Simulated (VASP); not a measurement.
# Ni3Se2: melt and quench, part 5 of 10

Aim: melt Ni3Se2, cool it fast and look at the structure left behind. The start is a cell from a database of measured crystal structures.

VASP 6.6.1, plane waves and PAW; the level of theory is named at each step.

So far. Step 2 (Relax the host): The run ended after 16 ionic steps, 0.081 eV below its first step, once forces and stress met EDIFFG = -0.02. Step 3 (Relax the host again, on a new basis): The start already met the threshold, so nothing moved.

The database entry behind the starting cell has ideal inner coordinates that were not refined, so it need not match the best structure at ambient conditions.

## 5. Molecular dynamics, ensemble langevin, TEBEG 2500

Level of this step: PBEsol, no spin polarisation; plane waves and PAW (Se, Ni) (VASP).

Contents of INCAR:

```
SYSTEM = Ni3Se2
PREC = Normal
ENCUT = 230
EDIFF = 1E-04
NELM = 120
ISMEAR = -1
SIGMA = 0.2154
LREAL = Auto
ALGO = VeryFast
GGA = PS
LWAVE = .FALSE.
LCHARG = .FALSE.
NCORE = 4
IBRION = 0
NSW = 180
POTIM = 2
TEBEG = 2500
TEEND = 300
ISYM = 0
ISIF = 2
NELMIN = 4
MAXMIX = 40
NBLOCK = 1
RANDOM_SEED = 574563 0 0
NWRITE = 1
MDALGO = 3
LANGEVIN_GAMMA = 10 10
```

Contents of POSCAR:

```
Ni3Se2
   1.00000000000000
     6.0950970519999998    3.5190059237000000    4.8604972879000004
    -6.0950970519999998    3.5190059237000000    4.8604972879000004
     0.0000000000000000   -7.0380118474000000    4.8604972879000004
  Se              Ni
    16    24
Direct
     0.3589527772467101    0.3171012967246740    0.3450033965931004
     0.3502935704923660    0.3492405875778692    0.8219913498352098
     0.3476805354681726    0.8631297412119019    0.3218446987021923
     0.4682561050725750    0.9757152889541169    0.9017566832048133
     0.9355131782147160    0.4550193224192355    0.4407358249603526
     0.8818655726609058    0.3748433735883149    0.0183961947464708
     0.8949974975101154    0.8125718727771767    0.4991411061612066
     0.8722700506709747    0.7158113572589158    0.8771265435272051
     0.0752719984815469    0.9973413457247464    0.0911972051643385
     0.0915151160998106    0.1562603618632715    0.5954172578827771
     0.0825371523990490    0.6220413799556159    0.1621760203011167
     0.2285620226583582    0.7988381879519296    0.6360338981102136
     0.6798607644717217    0.0984528375841388    0.2203680373613652
     0.6939774312666823    0.1372762532375006    0.7303676242551919
     0.5879857015184176    0.5918321540380732    0.1199136264912828
     0.5161027321076849    0.6423368995628266    0.5011700148203173
     0.1743150458137975    0.3999792792420725    0.0442317614577367
     0.1341349565663716    0.5226074368862188    0.6706485657309731
     0.0376730801508734    0.8499389066506190    0.2858826370810161
     0.2628223248831009    0.0342044992041078    0.7559567683362987
     0.6182219757109246    0.4083217332716522    0.2908270784847127
     0.6066680325529388    0.3576941595276123    0.5852939941504602
     0.6667749377058447    0.8309419459331338    0.4178727793236807
     0.3916639904650912    0.6104598905095988    0.7327507526424121
     0.3421877847968248    0.1421496010007184    0.0475407669533300
     0.3602780225696137    0.2459935484313426    0.5786040944828498
     0.3985323779638100    0.7894005788178354    0.0713371049821312
     0.4876580566912369    0.9719231988573602    0.6125465995481081
     0.9139137397536634    0.1553560950220883    0.2282220846067081
     0.9228701930107984    0.3737353294336835    0.7209113225128284
     0.7963688230266532    0.8761620207922348    0.1068493854848453
     0.7965821262678421    0.5992598570638058    0.6261430294613888
     0.1529039453494815    0.1481743655140443    0.3599950219880715
     0.0976440463032451    0.2128612384142889    0.8921752367394039
     0.3069645814921981    0.5673495301366005    0.2852287776734816
     0.1596098433507468    0.8240558337476936    0.9011583927584853
     0.8498893528981404    0.1928860337000416    0.4700133811032476
     0.9575518987098798    0.9820755048901058    0.7744810013111162
     0.8449184600451037    0.6532962802931879    0.2697591627138046
     0.6315390858730953    0.3752001200979211    0.8913144900134318

  0.76850893E-02  0.30399898E-03 -0.36820392E-02
 -0.53010835E-03 -0.10437680E-01 -0.24150164E-02
 -0.45460094E-02  0.41161570E-02  0.11560580E-02
  0.55056273E-02 -0.25393438E-02  0.19437382E-02
 -0.40570978E-02  0.17673173E-03  0.57123226E-03
  0.11616291E-02 -0.58320597E-02  0.11577026E-01
  0.25706720E-03 -0.21000834E-02  0.92165377E-04
  0.11479371E-01  0.14031222E-02 -0.12380088E-03
 -0.51604415E-02 -0.54117444E-02  0.66199139E-02
 -0.72220027E-03 -0.88058357E-02  0.38546059E-02
  0.82668185E-02 -0.28171699E-02  0.59597322E-02
 -0.21355946E-02 -0.36015725E-02 -0.50331660E-02
 -0.11262320E-02 -0.75878379E-02  0.26711944E-02
  0.22590683E-02 -0.27750317E-02  0.25476732E-03
  0.30734673E-02 -0.29916410E-02 -0.90517559E-02
 -0.28343050E-02 -0.72336893E-03 -0.90367070E-02
  0.12952479E-01  0.13046802E-02  0.40331517E-02
 -0.83919814E-02  0.78683041E-02 -0.10790867E-01
 -0.76305862E-02 -0.38069239E-02 -0.18617202E-02
  0.17000346E-02 -0.33122262E-04  0.16615790E-01
 -0.28812225E-02  0.91048887E-02 -0.48039379E-02
  0.40817387E-02  0.53339122E-02  0.11232023E-03
  0.24180029E-02 -0.12804689E-02  0.10299722E-01
  0.54787799E-02  0.69398722E-02  0.90794751E-04
  0.24005009E-02  0.58190260E-02 -0.11659812E-02
 -0.97566484E-03 -0.29511091E-03 -0.90375245E-02
 -0.50389395E-02  0.17278332E-02 -0.40959092E-02
  0.73667989E-03  0.12606962E-01 -0.56015137E-02
  0.27270833E-02  0.61117862E-02  0.83138701E-02
 -0.17127548E-02  0.26770243E-02  0.65770486E-02
 -0.77159304E-02  0.17852451E-02 -0.72877949E-02
 -0.76967680E-02 -0.10304986E-02  0.71571771E-02
  0.96917973E-02  0.60715114E-02 -0.69744707E-02
 -0.28827527E-02 -0.24217048E-02  0.47689073E-02
 -0.13058482E-02  0.46177491E-02 -0.47261851E-02
  0.47739837E-02  0.15553105E-02 -0.65949993E-02
 -0.11672107E-01  0.60049032E-02  0.26305100E-02
  0.16268430E-02  0.80748360E-02 -0.48082438E-02
 -0.14578363E-01 -0.46396389E-02 -0.42322411E-02
 -0.10968730E-02 -0.73343990E-02  0.41736529E-02

           1
   2.00000000000000
  0.10000000E+01  0.00000000E+00  0.00000000E+00  0.00000000E+00
  0.35973741E+00  0.31536420E+00  0.34444078E+00
  0.34888666E+00  0.34800762E+00  0.82363750E+00
  0.34748315E+00  0.86442405E+00  0.32122347E+00
  0.46918546E+00  0.97483807E+00  0.90250436E+00
  0.93494264E+00  0.45578005E+00  0.44078069E+00
  0.88309163E+00  0.37568826E+00  0.21088970E-01
  0.89485339E+00  0.81234341E+00  0.49955160E+00
  0.87426936E+00  0.71404391E+00  0.87684375E+00
  0.74820712E-01  0.99858337E+00  0.93130435E-01
  0.91091204E-01  0.15607343E+00  0.59761420E+00
  0.84444044E-01  0.62123566E+00  0.16352716E+00
  0.22718014E+00  0.79815706E+00  0.63602586E+00
  0.67932362E+00  0.98285248E-01  0.22217192E+00
  0.69412015E+00  0.13667770E+00  0.73092829E+00
  0.58696503E+00  0.58980298E+00  0.11923884E+00
  0.51432972E+00  0.64149392E+00  0.50006758E+00
  0.17711688E+00  0.39853099E+00  0.44537781E-01
  0.13202335E+00  0.52324952E+00  0.66767786E+00
  0.35805198E-01  0.85057487E+00  0.28634850E+00
  0.26537713E+00  0.36201468E-01  0.75824207E+00
  0.61795280E+00  0.40899798E+00  0.28844327E+00
  0.60785836E+00  0.35754514E+00  0.58429890E+00
  0.66846307E+00  0.83183665E+00  0.41952807E+00
  0.39323270E+00  0.61023083E+00  0.73144847E+00
  0.34297290E+00  0.14214703E+00  0.46278441E-01
  0.35885041E+00  0.24488608E+00  0.57742041E+00
  0.39730753E+00  0.78982917E+00  0.70447976E-01
  0.48820479E+00  0.97222821E+00  0.60938994E+00
  0.91608043E+00  0.15662794E+00  0.22820455E+00
  0.92374487E+00  0.37517202E+00  0.72130628E+00
  0.79427241E+00  0.87659745E+00  0.10551158E+00
  0.79620341E+00  0.60140670E+00  0.62731993E+00
  0.15411254E+00  0.14620276E+00  0.35788817E+00
  0.97595795E-01  0.21375891E+00  0.89328813E+00
  0.30653950E+00  0.56735294E+00  0.28370571E+00
  0.15963585E+00  0.82251534E+00  0.89995917E+00
  0.84890396E+00  0.19573064E+00  0.46923657E+00
  0.95792419E+00  0.98191397E+00  0.77229174E+00
  0.84150666E+00  0.65466812E+00  0.27005764E+00
  0.63123684E+00  0.37525780E+00  0.89327643E+00
  0.76272859E-03 -0.17489209E-02 -0.49019951E-03
 -0.14165275E-02 -0.12610126E-02  0.16124646E-02
 -0.18941143E-03  0.12786825E-02 -0.61828314E-03
  0.90006519E-03 -0.83807000E-03  0.73969236E-03
 -0.56402186E-03  0.77777689E-03  0.20961664E-04
  0.12094226E-02  0.87386586E-03  0.27155818E-02
 -0.19201108E-03 -0.25144838E-03  0.35985265E-03
  0.19905262E-02 -0.17995554E-02 -0.26828959E-03
 -0.46512485E-03  0.11906675E-02  0.19877884E-02
 -0.38401752E-03 -0.20013392E-03  0.21297761E-02
  0.18798996E-02 -0.80094657E-03  0.13845236E-02
 -0.13783871E-02 -0.65017004E-03 -0.24552471E-04
 -0.45878316E-03 -0.14209259E-03  0.17840465E-02
  0.12364609E-03 -0.61378228E-03  0.58652067E-03
 -0.10236986E-02 -0.20472362E-02 -0.63625535E-03
 -0.17846282E-02 -0.78855511E-03 -0.11251554E-02
  0.27842132E-02 -0.14946132E-02  0.25799638E-03
 -0.21217769E-02  0.63058987E-03 -0.29589967E-02
 -0.19003933E-02  0.61419761E-03  0.41561061E-03
  0.25780972E-02  0.19769707E-02  0.22796422E-02
 -0.27151611E-03  0.70904323E-03 -0.24214429E-02
  0.11528573E-02 -0.16847335E-03 -0.10036124E-02
  0.17692044E-02  0.83486702E-03  0.17076676E-02
  0.15567885E-02 -0.23330119E-03 -0.13137272E-02
  0.81915412E-03 -0.32448559E-04 -0.12900095E-02
 -0.13963960E-02 -0.10637131E-02 -0.12317255E-02
 -0.12300819E-02  0.44997175E-03 -0.88878491E-03
  0.53261932E-03  0.31296755E-03 -0.31491245E-02
  0.20752818E-02  0.12397309E-02  0.72081641E-04
  0.91024456E-03  0.14817990E-02  0.38027305E-03
 -0.20941822E-02  0.43177806E-03 -0.13302395E-02
 -0.36821020E-03  0.21458403E-02  0.11719081E-02
  0.11727564E-02 -0.19338496E-02 -0.20289277E-02
 -0.16348529E-05  0.93901367E-03  0.11372592E-02
 -0.46095942E-03 -0.30838009E-04 -0.15205249E-02
  0.39843015E-04 -0.14977030E-02 -0.12018755E-02
 -0.94358363E-03  0.28276260E-02 -0.83600405E-03
  0.39074006E-03 -0.15249921E-03 -0.21819880E-02
 -0.33600978E-02  0.14090264E-02  0.30092742E-03
 -0.30061276E-03  0.49795646E-04  0.19666718E-02
  0.00000000E+00  0.00000000E+00  0.00000000E+00
  0.00000000E+00  0.00000000E+00  0.00000000E+00
  0.00000000E+00  0.00000000E+00  0.00000000E+00
  0.00000000E+00  0.00000000E+00  0.00000000E+00
  0.00000000E+00  0.00000000E+00  0.00000000E+00
  0.00000000E+00  0.00000000E+00  0.00000000E+00
  0.00000000E+00  0.00000000E+00  0.00000000E+00
  0.00000000E+00  0.00000000E+00  0.00000000E+00
  0.00000000E+00  0.00000000E+00  0.00000000E+00
  0.00000000E+00  0.00000000E+00  0.00000000E+00
  0.00000000E+00  0.00000000E+00  0.00000000E+00
  0.00000000E+00  0.00000000E+00  0.00000000E+00
  0.00000000E+00  0.00000000E+00  0.00000000E+00
  0.00000000E+00  0.00000000E+00  0.00000000E+00
  0.00000000E+00  0.00000000E+00  0.00000000E+00
  0.00000000E+00  0.00000000E+00  0.00000000E+00
  0.00000000E+00  0.00000000E+00  0.00000000E+00
  0.00000000E+00  0.00000000E+00  0.00000000E+00
  0.00000000E+00  0.00000000E+00  0.00000000E+00
  0.00000000E+00  0.00000000E+00  0.00000000E+00
  0.00000000E+00  0.00000000E+00  0.00000000E+00
  0.00000000E+00  0.00000000E+00  0.00000000E+00
  0.00000000E+00  0.00000000E+00  0.00000000E+00
  0.00000000E+00  0.00000000E+00  0.00000000E+00
  0.00000000E+00  0.00000000E+00  0.00000000E+00
  0.00000000E+00  0.00000000E+00  0.00000000E+00
  0.00000000E+00  0.00000000E+00  0.00000000E+00
  0.00000000E+00  0.00000000E+00  0.00000000E+00
  0.00000000E+00  0.00000000E+00  0.00000000E+00
  0.00000000E+00  0.00000000E+00  0.00000000E+00
  0.00000000E+00  0.00000000E+00  0.00000000E+00
  0.00000000E+00  0.00000000E+00  0.00000000E+00
  0.00000000E+00  0.00000000E+00  0.00000000E+00
  0.00000000E+00  0.00000000E+00  0.00000000E+00
  0.00000000E+00  0.00000000E+00  0.00000000E+00
  0.00000000E+00  0.00000000E+00  0.00000000E+00
  0.00000000E+00  0.00000000E+00  0.00000000E+00
  0.00000000E+00  0.00000000E+00  0.00000000E+00
  0.00000000E+00  0.00000000E+00  0.00000000E+00
  0.00000000E+00  0.00000000E+00  0.00000000E+00
```

Contents of KPOINTS:

```
Automatic mesh
0
Gamma
2 2 2
0 0 0
```

PAW data sets: Se and Ni (PBE family, release 64).

On the command line:

```console
mpirun -np 4 vasp_std
```

The program printed:

```text
[... set-up lines as in an earlier step ...]
 entering main loop
       N       E                     dE             d eps       ncg     rms          rms(c)
RMM:   1     0.152153174566E+04    0.15215E+04   -0.81876E+04  1608   0.918E+02
RMM:   2     0.147542887078E+03   -0.13740E+04   -0.16335E+04  1608   0.249E+02
RMM:   3    -0.105734735413E+03   -0.25328E+03   -0.27501E+03  1608   0.108E+02
RMM:   4    -0.181453634830E+03   -0.75719E+02   -0.56964E+02  1608   0.641E+01
RMM:   5    -0.207435533339E+03   -0.25982E+02   -0.20900E+02  1608   0.338E+01
RMM:   6    -0.217094365892E+03   -0.96588E+01   -0.80970E+01  1608   0.246E+01
RMM:   7    -0.221178839960E+03   -0.40845E+01   -0.36291E+01  1608   0.130E+01
RMM:   8    -0.223008328947E+03   -0.18295E+01   -0.16139E+01  1608   0.105E+01
RMM:   9    -0.224365531081E+03   -0.13572E+01   -0.13033E+01  4445   0.547E+00
RMM:  10    -0.224546328412E+03   -0.18080E+00   -0.16985E+00  4679   0.123E+00
RMM:  11    -0.224569348121E+03   -0.23020E-01   -0.17267E-01  5093   0.420E-01
RMM:  12    -0.224574475511E+03   -0.51274E-02   -0.48440E-02  4176   0.159E-01    0.513E+01
RMM:  13    -0.255983684732E+03   -0.31409E+02   -0.51807E+02  6204   0.672E+01    0.603E+01
RMM:  14    -0.205732595105E+03    0.50251E+02   -0.15407E+02  6116   0.338E+01    0.214E+01
[...]
RMM:  24    -0.203151924235E+03   -0.29916E-02   -0.39243E-02  3226   0.524E-01    0.162E+00
RMM:  25    -0.203149752770E+03    0.21715E-02   -0.33609E-02  3298   0.489E-01    0.137E+00
RMM:  26    -0.203141754470E+03    0.79983E-02   -0.10969E-02  3216   0.316E-01    0.735E-01
RMM:  27    -0.203139577911E+03    0.21766E-02   -0.34585E-03  3100   0.164E-01    0.458E-01
RMM:  28    -0.203138401563E+03    0.11763E-02   -0.19407E-03  3088   0.124E-01    0.210E-01
RMM:  29    -0.203138521642E+03   -0.12008E-03   -0.10703E-03  3064   0.897E-02    0.241E-01
RMM:  30    -0.203138186183E+03    0.33546E-03   -0.57933E-04  2756   0.760E-02    0.733E-02
RMM:  31    -0.203138198526E+03   -0.12343E-04   -0.14725E-04  1807   0.327E-02
      1 T=  2606. E= -.18966372E+03 F= -.20313820E+03 E0= -.20012167E+03  EK= 0.13474E+02 SP= 0.00E+00 SK= 0.00E+00
[... from here on, the cycles between the ionic steps are left out ...]
      2 T=  2651. E= -.18946928E+03 F= -.20317728E+03 E0= -.20015575E+03  EK= 0.13708E+02 SP= 0.00E+00 SK= 0.00E+00
      5 T=  2382. E= -.19088934E+03 F= -.20320368E+03 E0= -.20017638E+03  EK= 0.12314E+02 SP= 0.00E+00 SK= 0.00E+00
      9 T=  2305. E= -.19119209E+03 F= -.20310749E+03 E0= -.20008333E+03  EK= 0.11915E+02 SP= 0.00E+00 SK= 0.00E+00
     13 T=  2493. E= -.19022227E+03 F= -.20311268E+03 E0= -.20009572E+03  EK= 0.12890E+02 SP= 0.00E+00 SK= 0.00E+00
     17 T=  2432. E= -.19013952E+03 F= -.20271386E+03 E0= -.19969842E+03  EK= 0.12574E+02 SP= 0.00E+00 SK= 0.00E+00
     21 T=  2356. E= -.18973192E+03 F= -.20191402E+03 E0= -.19890198E+03  EK= 0.12182E+02 SP= 0.00E+00 SK= 0.00E+00
     25 T=  1993. E= -.19090414E+03 F= -.20121098E+03 E0= -.19822603E+03  EK= 0.10307E+02 SP= 0.00E+00 SK= 0.00E+00
     29 T=  1836. E= -.19189016E+03 F= -.20138138E+03 E0= -.19842509E+03  EK= 0.94912E+01 SP= 0.00E+00 SK= 0.00E+00
     33 T=  1918. E= -.19139293E+03 F= -.20131196E+03 E0= -.19838159E+03  EK= 0.99190E+01 SP= 0.00E+00 SK= 0.00E+00
     37 T=  2169. E= -.19002605E+03 F= -.20124081E+03 E0= -.19831067E+03  EK= 0.11215E+02 SP= 0.00E+00 SK= 0.00E+00
     41 T=  2234. E= -.18951711E+03 F= -.20106988E+03 E0= -.19811960E+03  EK= 0.11553E+02 SP= 0.00E+00 SK= 0.00E+00
     45 T=  2470. E= -.18884274E+03 F= -.20161411E+03 E0= -.19861881E+03  EK= 0.12771E+02 SP= 0.00E+00 SK= 0.00E+00
     49 T=  2239. E= -.19078600E+03 F= -.20236220E+03 E0= -.19930739E+03  EK= 0.11576E+02 SP= 0.00E+00 SK= 0.00E+00
     53 T=  2288. E= -.19066070E+03 F= -.20249285E+03 E0= -.19937919E+03  EK= 0.11832E+02 SP= 0.00E+00 SK= 0.00E+00
     57 T=  2075. E= -.19119606E+03 F= -.20192686E+03 E0= -.19877659E+03  EK= 0.10731E+02 SP= 0.00E+00 SK= 0.00E+00
     61 T=  1810. E= -.19208211E+03 F= -.20144261E+03 E0= -.19828905E+03  EK= 0.93605E+01 SP= 0.00E+00 SK= 0.00E+00
     65 T=  1696. E= -.19282675E+03 F= -.20159679E+03 E0= -.19846237E+03  EK= 0.87700E+01 SP= 0.00E+00 SK= 0.00E+00
     69 T=  1819. E= -.19256224E+03 F= -.20196811E+03 E0= -.19886606E+03  EK= 0.94059E+01 SP= 0.00E+00 SK= 0.00E+00
     73 T=  1780. E= -.19276035E+03 F= -.20196221E+03 E0= -.19889694E+03  EK= 0.92019E+01 SP= 0.00E+00 SK= 0.00E+00
     77 T=  1763. E= -.19264178E+03 F= -.20175660E+03 E0= -.19870946E+03  EK= 0.91148E+01 SP= 0.00E+00 SK= 0.00E+00
     81 T=  1477. E= -.19412950E+03 F= -.20176811E+03 E0= -.19872649E+03  EK= 0.76386E+01 SP= 0.00E+00 SK= 0.00E+00
     85 T=  1347. E= -.19507249E+03 F= -.20203917E+03 E0= -.19899841E+03  EK= 0.69667E+01 SP= 0.00E+00 SK= 0.00E+00
     89 T=  1373. E= -.19532940E+03 F= -.20242913E+03 E0= -.19939476E+03  EK= 0.70997E+01 SP= 0.00E+00 SK= 0.00E+00
     93 T=  1517. E= -.19496075E+03 F= -.20280377E+03 E0= -.19978407E+03  EK= 0.78430E+01 SP= 0.00E+00 SK= 0.00E+00
     97 T=  1697. E= -.19425986E+03 F= -.20303244E+03 E0= -.20002343E+03  EK= 0.87726E+01 SP= 0.00E+00 SK= 0.00E+00
    101 T=  1633. E= -.19467254E+03 F= -.20311714E+03 E0= -.20010148E+03  EK= 0.84446E+01 SP= 0.00E+00 SK= 0.00E+00
    106 T=  1597. E= -.19470460E+03 F= -.20296432E+03 E0= -.19994195E+03  EK= 0.82597E+01 SP= 0.00E+00 SK= 0.00E+00
    110 T=  1476. E= -.19544298E+03 F= -.20307703E+03 E0= -.20004927E+03  EK= 0.76340E+01 SP= 0.00E+00 SK= 0.00E+00
    114 T=  1489. E= -.19585776E+03 F= -.20355674E+03 E0= -.20053094E+03  EK= 0.76990E+01 SP= 0.00E+00 SK= 0.00E+00
    118 T=  1602. E= -.19572086E+03 F= -.20400134E+03 E0= -.20098966E+03  EK= 0.82805E+01 SP= 0.00E+00 SK= 0.00E+00
    122 T=  1506. E= -.19623390E+03 F= -.20402200E+03 E0= -.20103033E+03  EK= 0.77881E+01 SP= 0.00E+00 SK= 0.00E+00
    126 T=  1443. E= -.19631315E+03 F= -.20377397E+03 E0= -.20079198E+03  EK= 0.74608E+01 SP= 0.00E+00 SK= 0.00E+00
    130 T=  1597. E= -.19541408E+03 F= -.20367068E+03 E0= -.20069222E+03  EK= 0.82566E+01 SP= 0.00E+00 SK= 0.00E+00
    134 T=  1594. E= -.19544627E+03 F= -.20368890E+03 E0= -.20071284E+03  EK= 0.82426E+01 SP= 0.00E+00 SK= 0.00E+00
    138 T=  1431. E= -.19609489E+03 F= -.20349513E+03 E0= -.20052578E+03  EK= 0.74002E+01 SP= 0.00E+00 SK= 0.00E+00
    142 T=  1233. E= -.19707125E+03 F= -.20344798E+03 E0= -.20048747E+03  EK= 0.63767E+01 SP= 0.00E+00 SK= 0.00E+00
    146 T=  1206. E= -.19738050E+03 F= -.20361559E+03 E0= -.20066069E+03  EK= 0.62351E+01 SP= 0.00E+00 SK= 0.00E+00
    150 T=  1254. E= -.19746188E+03 F= -.20394532E+03 E0= -.20099607E+03  EK= 0.64834E+01 SP= 0.00E+00 SK= 0.00E+00
    154 T=  1229. E= -.19793345E+03 F= -.20428908E+03 E0= -.20133917E+03  EK= 0.63556E+01 SP= 0.00E+00 SK= 0.00E+00
    158 T=  1169. E= -.19861243E+03 F= -.20465429E+03 E0= -.20169787E+03  EK= 0.60419E+01 SP= 0.00E+00 SK= 0.00E+00
    162 T=  1145. E= -.19891935E+03 F= -.20483923E+03 E0= -.20187613E+03  EK= 0.59199E+01 SP= 0.00E+00 SK= 0.00E+00
    166 T=  1075. E= -.19926872E+03 F= -.20482674E+03 E0= -.20185256E+03  EK= 0.55580E+01 SP= 0.00E+00 SK= 0.00E+00
    170 T=   957. E= -.19986033E+03 F= -.20480683E+03 E0= -.20182425E+03  EK= 0.49465E+01 SP= 0.00E+00 SK= 0.00E+00
    174 T=   894. E= -.20042268E+03 F= -.20504638E+03 E0= -.20205496E+03  EK= 0.46237E+01 SP= 0.00E+00 SK= 0.00E+00
    178 T=   865. E= -.20090769E+03 F= -.20538070E+03 E0= -.20238324E+03  EK= 0.44730E+01 SP= 0.00E+00 SK= 0.00E+00
    179 T=   885. E= -.20088838E+03 F= -.20546534E+03 E0= -.20246802E+03  EK= 0.45770E+01 SP= 0.00E+00 SK= 0.00E+00
 bond charge predicted
 prediction of wavefunctions
       N       E                     dE             d eps       ncg     rms          rms(c)
RMM:   1    -0.205549523640E+03   -0.84196E-01   -0.29449E-01  3216   0.122E+00    0.182E-01
RMM:   2    -0.205550937355E+03   -0.14137E-02   -0.16618E-02  3216   0.404E-01    0.190E-01
RMM:   3    -0.205551077786E+03   -0.14043E-03   -0.33199E-03  3122   0.170E-01    0.910E-02
RMM:   4    -0.205551114975E+03   -0.37188E-04   -0.72772E-04  2936   0.772E-02
    180 T=   881. E= -.20099662E+03 F= -.20555111E+03 E0= -.20255506E+03  EK= 0.45545E+01 SP= 0.00E+00 SK= 0.00E+00
 bond charge predicted
 prediction of wavefunctions
 wavefunctions rotated
```

Wall time 47 min (4 MPI ranks of AMD EPYC 9R14 (Zen 4), shared host); peak memory 0.88 GiB.

(Continued in part 6 of 10.)

[Lines on the potential files, build, host, timing and source positions are cut from VASP's logs without a mark.]

[Logs are printed without paths, hosts, clocks, repeated set-up lines and the standing remarks that a program may print on its own settings, such as how far it seeks lower states.]

[Hosts, paths, dates, database ids (printed as entryN), source tags and the programs' standing remarks are cut or masked in the printed files.]

[Runs that stopped without an error message from VASP are left out.]
